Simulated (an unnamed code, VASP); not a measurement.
# Cross-check of CdSe (Cadmoselite) between VASP and the unnamed code

Aim: how closely do two programs agree when they are given the same cell, functional and k mesh? The cell is taken from a series of runs on this material, whose earlier steps may have relaxed, scaled, displaced or heated it; both programs get it as it stands.

Method: plane waves, with VASP 6.6.1 beside it; zone-centre phonons at PBE, in the unnamed code.

## Step 1: The structure

The structure is hexagonal, space group P6_3mc (No. 186). Conventional cell: a = 4.383 Å, b = 4.383 Å, c = 7.155 Å, α = 90.00°, β = 90.00°, γ = 120.00°. Nearest to Cd lie 4 Se at 2.68 to 2.69 Å. Nearest to Se lie 4 Cd at 2.68 to 2.69 Å. Farther neighbours and most contacts between anions are not listed.

Coordinates:

```
Cd Se
1.0
     4.38304    0.00000    0.00000
    -2.19152    3.79582    0.00000
     0.00000    0.00000    7.15501
Cd Se
2 2
Direct
  0.33333 0.66667 0.00464
  0.66667 0.33333 0.50464
  0.33333 0.66667 0.38036
  0.66667 0.33333 0.88036
```

## Step 2: VASP: zone-centre phonons, PBE

Second derivatives magnify differences that forces hide, and they need a tight electronic threshold.

Lines of VASP's logs that name or quote its potential files are left out.

INCAR reads:

```
SYSTEM = CdSe
PREC = Accurate
ENCUT = 500
EDIFF = 1E-08
NELM = 120
ISMEAR = 0
SIGMA = 0.01
LREAL = .FALSE.
ALGO = Normal
GGA = PE
NBANDS = 24
LORBIT = 11
LWAVE = .FALSE.
LCHARG = .FALSE.
ISIF = 2
IBRION = 8
LEPSILON = .TRUE.
LASPH = .TRUE.
GGA_COMPAT = .FALSE.
EFERMI = MIDGAP
KPAR = 2
```

POSCAR reads:

```
CdSe
1.0
    4.3830380530      0.0000000000      0.0000000000
   -2.1915190265      3.7958222997      0.0000000000
    0.0000000000      0.0000000000      7.1550110671
Cd Se
2 2
Direct
    0.3333333333      0.6666666667      0.0046351237
    0.6666666667      0.3333333333      0.5046351237
    0.3333333333      0.6666666667      0.3803648763
    0.6666666667      0.3333333333      0.8803648763
```

KPOINTS reads:

```
Automatic mesh
0
Gamma
9 9 6
0 0 0
```

Potentials, in the order of the species: Cd and Se (PBE family, release 64).

Run with:

```bash
mpirun -np 2 vasp_std
```

Numbers of over 12 decimals in the logs are rounded to 6 here.

What it wrote:

```text
[banner, memory and clock lines left out]
running    2 mpi-ranks, on    1 nodes
 distrk:  each k-point on    1 cores,    2 groups
 distr:  one band on    1 cores,    1 groups

 POSCAR found type information on POSCAR CdSe
 POSCAR found :  2 types and       4 ions
 LDA part: xc-table for (Slater+PW92), standard interpolation
 POSCAR, INCAR and KPOINTS ok, starting setup
 FFT: planning ... GRIDC
 FFT: planning ... GRID_SOFT
 FFT: planning ... GRID
 WAVECAR not read
 entering main loop
       N       E                     dE             d eps       ncg     rms          rms(c)
DAV:   1     0.234301258867E+03    0.23430E+03   -0.16702E+04  2304   0.130E+03
DAV:   2     0.271278495022E+00   -0.23403E+03   -0.22810E+03  2632   0.321E+02
DAV:   3    -0.116758530815E+02   -0.11947E+02   -0.11905E+02  2824   0.731E+01
DAV:   4    -0.117633464688E+02   -0.87493E-01   -0.87475E-01  2576   0.619E+00
DAV:   5    -0.117640330652E+02   -0.68660E-03   -0.68656E-03  2896   0.499E-01    0.781E+00
DAV:   6    -0.110266704838E+02    0.73736E+00   -0.15018E+00  2776   0.114E+01    0.627E+00
DAV:   7    -0.109952482318E+02    0.31422E-01   -0.51395E-01  2672   0.373E+00    0.260E+00
DAV:   8    -0.109950162330E+02    0.23200E-03   -0.47902E-02  2544   0.226E+00    0.345E-01
DAV:   9    -0.109949747374E+02    0.41496E-04   -0.71935E-03  2800   0.983E-01    0.929E-02
DAV:  10    -0.109951715856E+02   -0.19685E-03   -0.85853E-04  2528   0.310E-01    0.728E-02
DAV:  11    -0.109952688618E+02   -0.97276E-04   -0.23501E-04  2568   0.941E-02    0.217E-02
DAV:  12    -0.109952497173E+02    0.19145E-04   -0.71923E-05  2848   0.828E-02    0.698E-03
DAV:  13    -0.109952526346E+02   -0.29173E-05   -0.14842E-05  2536   0.196E-02    0.855E-03
DAV:  14    -0.109952523670E+02    0.26759E-06   -0.85940E-07  2808   0.507E-03    0.439E-03
DAV:  15    -0.109952526513E+02   -0.28431E-06   -0.15010E-07  2528   0.197E-03    0.737E-04
DAV:  16    -0.109952526707E+02   -0.19378E-07   -0.70180E-08  2200   0.161E-03    0.301E-04
DAV:  17    -0.109952526510E+02    0.19645E-07   -0.89484E-09  1944   0.942E-04    0.119E-04
DAV:  18    -0.109952526544E+02   -0.33197E-08   -0.10103E-09  1392   0.164E-04
   1 F= -.10995253E+02 E0= -.10995253E+02  d E =0.000000E+00
 Linear response reoptimize wavefunctions to high precision
DAV:   1    -0.109952526520E+02    0.23342E-08   -0.87418E-11  1368   0.656E-05
DAV:   2    -0.109952526520E+02   -0.27285E-11   -0.39528E-12  1320   0.150E-05
 Linear response G [H, r] |phi>, progress :
  Direction:   1
       N       E                     dE             d eps       ncg     rms
RMM:   1    -0.151695449512E+03   -0.15170E+03    0.27886E+02  4273   0.876E+01
RMM:   2    -0.155154896160E+03   -0.34594E+01   -0.13211E+01  3714   0.192E+01
RMM:   3    -0.155243914633E+03   -0.89018E-01   -0.25382E-01  3937   0.206E+00
RMM:   4    -0.155245956039E+03   -0.20414E-02   -0.63923E-03  4125   0.267E-01
RMM:   5    -0.155245980756E+03   -0.24716E-04   -0.49686E-04  4300   0.461E-02
RMM:   6    -0.155245971897E+03    0.88591E-05   -0.17265E-04  4416   0.102E-02
RMM:   7    -0.155245962546E+03    0.93508E-05   -0.80560E-06  4054   0.377E-03
RMM:   8    -0.155245963642E+03   -0.10959E-05    0.10128E-04  3381   0.262E-03
RMM:   9    -0.155245962016E+03    0.16256E-05   -0.65421E-05  2984   0.242E-03
RMM:  10    -0.155245963871E+03   -0.18547E-05   -0.12118E-04  2678   0.239E-03
RMM:  11    -0.155245962343E+03    0.15274E-05   -0.32073E-05  2510   0.239E-03
 Linear response G [H, r] |phi>, progress :
  Direction:   2
       N       E                     dE             d eps       ncg     rms
RMM:   1    -0.164377762723E+03   -0.16438E+03    0.13839E+02  4277   0.864E+01
RMM:   2    -0.166334336361E+03   -0.19566E+01   -0.13537E+01  3708   0.191E+01
RMM:   3    -0.166442645696E+03   -0.10831E+00   -0.26028E-01  3904   0.204E+00
RMM:   4    -0.166445377508E+03   -0.27318E-02   -0.65281E-03  4096   0.266E-01
RMM:   5    -0.166445449261E+03   -0.71754E-04   -0.34544E-04  4262   0.473E-02
RMM:   6    -0.166445449130E+03    0.13100E-06   -0.84891E-05  4395   0.108E-02
RMM:   7    -0.166445444346E+03    0.47838E-05    0.42796E-05  4030   0.425E-03
RMM:   8    -0.166445444435E+03   -0.89038E-07   -0.39181E-04  3343   0.310E-03
RMM:   9    -0.166445444018E+03    0.41709E-06   -0.22892E-04  2983   0.288E-03
RMM:  10    -0.166445445579E+03   -0.15610E-05   -0.29068E-04  2651   0.282E-03
RMM:  11    -0.166445444333E+03    0.12461E-05   -0.21642E-04  2507   0.288E-03
 Linear response G [H, r] |phi>, progress :
  Direction:   3
       N       E                     dE             d eps       ncg     rms
RMM:   1    -0.159642915820E+03   -0.15964E+03    0.19193E+02  4209   0.863E+01
RMM:   2    -0.160691939525E+03   -0.10490E+01   -0.12895E+01  3654   0.184E+01
RMM:   3    -0.160802204479E+03   -0.11026E+00   -0.23638E-01  3878   0.195E+00
RMM:   4    -0.160805030946E+03   -0.28265E-02   -0.99763E-03  4075   0.245E-01
[...]
RMM:   7    -0.313325942551E+01   -0.29284E-02   -0.48947E-05 11217   0.341E-02    0.437E-03
RMM:   8    -0.313380502503E+01   -0.54560E-03   -0.16264E-05 10303   0.961E-03    0.934E-04
RMM:   9    -0.313379961215E+01    0.54129E-05   -0.11418E-05 11836   0.177E-03    0.528E-04
RMM:  10    -0.313378774433E+01    0.11868E-04    0.26476E-06 11301   0.136E-03    0.222E-04
[...]
RMM:  10    -0.301294822869E+01   -0.15512E-04   -0.72484E-06  3626   0.956E-04    0.191E-04
RMM:  11    -0.301294692649E+01    0.13022E-05   -0.78238E-07  3770   0.541E-04    0.654E-05
RMM:  12    -0.301294395554E+01    0.29710E-05   -0.14074E-07  2776   0.143E-04    0.224E-05
RMM:  13    -0.301294242575E+01    0.15298E-05    0.89441E-09  2370   0.855E-05    0.554E-06
 change of polarisation eV/A/(eV/A) component  3 :    -0.443    -0.428     5.628
 dielectric tensor                  component  3 :    -0.674    -0.650     9.555
 Linear response DOF=           4
 Linear response progress:
  Degree of freedom:   1/  4
       N       E                     dE             d eps       ncg     rms          rms(c)
RMM:   1    -0.433937860724E+00   -0.43394E+00   -0.23461E-01 20288   0.291E+00
RMM:   2    -0.433853701508E+00    0.84159E-04   -0.20936E-03 17734   0.300E-01    0.107E-01
RMM:   3    -0.433416911310E+00    0.43679E-03   -0.42894E-05 19731   0.451E-02    0.617E-02
RMM:   4    -0.432898373206E+00    0.51854E-03   -0.22706E-05 19555   0.354E-02    0.754E-03
RMM:   5    -0.432865622250E+00    0.32751E-04    0.14102E-07 17687   0.488E-03    0.266E-03
RMM:   6    -0.432883397107E+00   -0.17775E-04   -0.88051E-07 19492   0.321E-03    0.496E-04
RMM:   7    -0.432885290373E+00   -0.18933E-05   -0.56800E-08 19868   0.917E-04    0.712E-05
RMM:   8    -0.432884852725E+00    0.43765E-06   -0.15419E-08 18303   0.127E-04    0.453E-05
RMM:   9    -0.432884413840E+00    0.43889E-06   -0.43870E-08 19505   0.116E-04    0.760E-06
RMM:  10    -0.432884448267E+00   -0.34427E-07   -0.92138E-09 20055   0.204E-05    0.429E-06
RMM:  11    -0.432884432446E+00    0.15821E-07   -0.24394E-10 18865   0.136E-05    0.641E-07
RMM:  12    -0.432884436500E+00   -0.40544E-08   -0.11891E-09 14881   0.564E-06    0.382E-07
 first order change of Fermi-energy  -0.10511E+00
 force on displaced ion       1 direction 1 :  -4.140   0.000  -0.000
 Born effective charge ion    1 direction 1 :   2.265  -0.000   0.000
 Linear response progress:
  Degree of freedom:   2/  4
       N       E                     dE             d eps       ncg     rms          rms(c)
RMM:   1    -0.442941773658E+00   -0.44294E+00   -0.23454E-01  5179   0.292E+00
RMM:   2    -0.442561948916E+00    0.37982E-03   -0.22060E-03  4547   0.305E-01    0.109E-01
RMM:   3    -0.442007249285E+00    0.55470E-03   -0.12622E-04  5000   0.518E-02    0.627E-02
RMM:   4    -0.441439493177E+00    0.56776E-03   -0.11071E-04  5105   0.407E-02    0.159E-02
RMM:   5    -0.441297922833E+00    0.14157E-03   -0.24619E-05  4657   0.173E-02    0.514E-03
RMM:   6    -0.441320767876E+00   -0.22845E-04   -0.23339E-06  5012   0.498E-03    0.223E-03
RMM:   7    -0.441337585579E+00   -0.16818E-04   -0.28592E-07  4915   0.278E-03    0.494E-04
RMM:   8    -0.441337551279E+00    0.34300E-07   -0.13979E-07  4907   0.724E-04    0.221E-04
RMM:   9    -0.441338328400E+00   -0.77712E-06   -0.42025E-10  4905   0.457E-04    0.728E-05
RMM:  10    -0.441338131359E+00    0.19704E-06   -0.37106E-09  5191   0.129E-04    0.312E-05
RMM:  11    -0.441338305385E+00   -0.17403E-06    0.76515E-09  4952   0.680E-05    0.611E-06
RMM:  12    -0.441338321022E+00   -0.15637E-07   -0.16346E-09  5116   0.173E-05    0.202E-06
RMM:  13    -0.441338337509E+00   -0.16487E-07   -0.82092E-10  4557   0.853E-06    0.903E-07
RMM:  14    -0.441338336456E+00    0.10538E-08    0.27544E-10  3632   0.537E-06    0.332E-07
 first order change of Fermi-energy   0.34358E-01
 force on displaced ion       1 direction 3 :   0.000   0.000  -5.323
 Born effective charge ion    1 direction 3 :   0.000   0.000   2.379
 Linear response progress:
  Degree of freedom:   3/  4
       N       E                     dE             d eps       ncg     rms          rms(c)
RMM:   1    -0.841810759195E-01   -0.84181E-01    0.10396E-01 28618   0.116E+00
RMM:   2    -0.844863502883E-01   -0.30527E-03   -0.17408E-03 18028   0.229E-01    0.113E-01
RMM:   3    -0.846811845503E-01   -0.19483E-03   -0.81289E-05 19664   0.461E-02    0.631E-02
RMM:   4    -0.850158709246E-01   -0.33469E-03   -0.60988E-05 19732   0.397E-02    0.867E-03
RMM:   5    -0.850356590963E-01   -0.19788E-04   -0.32720E-06 20176   0.839E-03    0.317E-03
RMM:   6    -0.850324328848E-01    0.32262E-05   -0.96825E-08 20512   0.113E-03    0.180E-03
RMM:   7    -0.850356911983E-01   -0.32583E-05    0.75862E-08 19348   0.128E-03    0.173E-04
RMM:   8    -0.850355851862E-01    0.10601E-06    0.35893E-08 20504   0.253E-04    0.698E-05
RMM:   9    -0.850353789134E-01    0.20627E-06   -0.52091E-08 19081   0.140E-04    0.157E-05
RMM:  10    -0.850355287442E-01   -0.14983E-06   -0.43673E-08 20449   0.309E-05    0.137E-05
RMM:  11    -0.850355697082E-01   -0.40964E-07    0.29140E-08 19400   0.234E-05    0.260E-06
RMM:  12    -0.850355612255E-01    0.84827E-08    0.15627E-08 18375   0.866E-06    0.135E-06
 first order change of Fermi-energy  -0.67243E-01
 force on displaced ion       3 direction 1 :  -4.685   0.000   0.000
 Born effective charge ion    3 direction 1 :  -2.295  -0.000  -0.000
 Linear response progress:
  Degree of freedom:   4/  4
       N       E                     dE             d eps       ncg     rms          rms(c)
RMM:   1    -0.970735005697E-01   -0.97074E-01    0.10431E-01  7491   0.117E+00
RMM:   2    -0.966381970307E-01    0.43530E-03   -0.15800E-03  4622   0.252E-01    0.137E-01
RMM:   3    -0.967780250734E-01   -0.13983E-03   -0.12136E-04  4979   0.494E-02    0.766E-02
RMM:   4    -0.969942851964E-01   -0.21626E-03   -0.68117E-05  4977   0.388E-02    0.144E-02
RMM:   5    -0.970063931632E-01   -0.12108E-04   -0.15862E-06  5022   0.963E-03    0.374E-03
RMM:   6    -0.969999131909E-01    0.64800E-05    0.15139E-07  4984   0.228E-03    0.134E-03
RMM:   7    -0.970021384504E-01   -0.22253E-05   -0.21505E-07  5072   0.934E-04    0.345E-04
RMM:   8    -0.970023811321E-01   -0.24268E-06   -0.14665E-07  5107   0.381E-04    0.931E-05
RMM:   9    -0.970023039307E-01    0.77201E-07   -0.74964E-08  4967   0.151E-04    0.255E-05
RMM:  10    -0.970023433844E-01   -0.39454E-07   -0.36075E-09  5022   0.481E-05    0.801E-06
RMM:  11    -0.970023293964E-01    0.13988E-07    0.11644E-08  5132   0.175E-05    0.317E-06
RMM:  12    -0.970023348781E-01   -0.54817E-08    0.25080E-08  4533   0.101E-05    0.878E-07
 first order change of Fermi-energy  -0.34497E-01
 force on displaced ion       3 direction 3 :  -0.000   0.000  -6.135
 Born effective charge ion    3 direction 3 :   0.000   0.000  -2.401
 Born effective charges drift removed
 Linear response finished
```

Hardware: 2 MPI ranks of Intel Xeon Platinum 8488C (Sapphire Rapids), shared host.

## Correction: too coarse a k mesh for the dielectric tensor

The dielectric tensor of VASP's phonon run in step 2 comes from a 9×9×6 mesh. It converges far more slowly with the k mesh than the energy does, because the transitions with the least energy weigh most and often lie in a small part of the zone. VASP doesn't warn of that, so only denser meshes can show it.

The rerun has a denser mesh (without the modes, to save time). Changes to INCAR:

```diff
-IBRION = 8
-KPAR = 2
```

KPOINTS:

```
Automatic mesh
0
Gamma
36 36 24
0 0 0
```

The runs side by side:

| run | k mesh | ε∞ zz |
| --- | --- | --- |
| first run | 9×9×6 | 9.555 |
| the same again | 9×9×6 | 9.555 |
| test | 14×14×9 | 8.103 |
| test | 18×18×12 | 7.861 |
| test | 27×27×18 | 7.773 |
| rerun | 36×36×24 | 7.765 |

The last two rows agree within 0.009 in ε∞, so these results are converged in this setting to about that. The first run was on 2 MPI ranks of Intel Xeon Platinum 8488C (Sapphire Rapids), shared host. The new runs used another build of VASP 6.6.1, and the rerun was on 4 MPI ranks of AMD EPYC (Zen 4) in a virtual machine, shared host.

ε∞ zz goes from 9.555 to 7.765 (-18.7 %). These values supersede the first ones. Other numbers and conclusions that rest on the first run may be off too.

(Continued in part 2 of 3.)

[Lines on the potential files, build, host, timing and source positions are cut from VASP's logs without a mark.]

[Logs are printed without paths, hosts, clocks, repeated set-up lines and the standing remarks that a program may print on its own settings, such as how far it seeks lower states.]

[Hosts, paths, dates, database ids (printed as entryN), source tags and the programs' standing remarks are cut or masked in the printed files.]
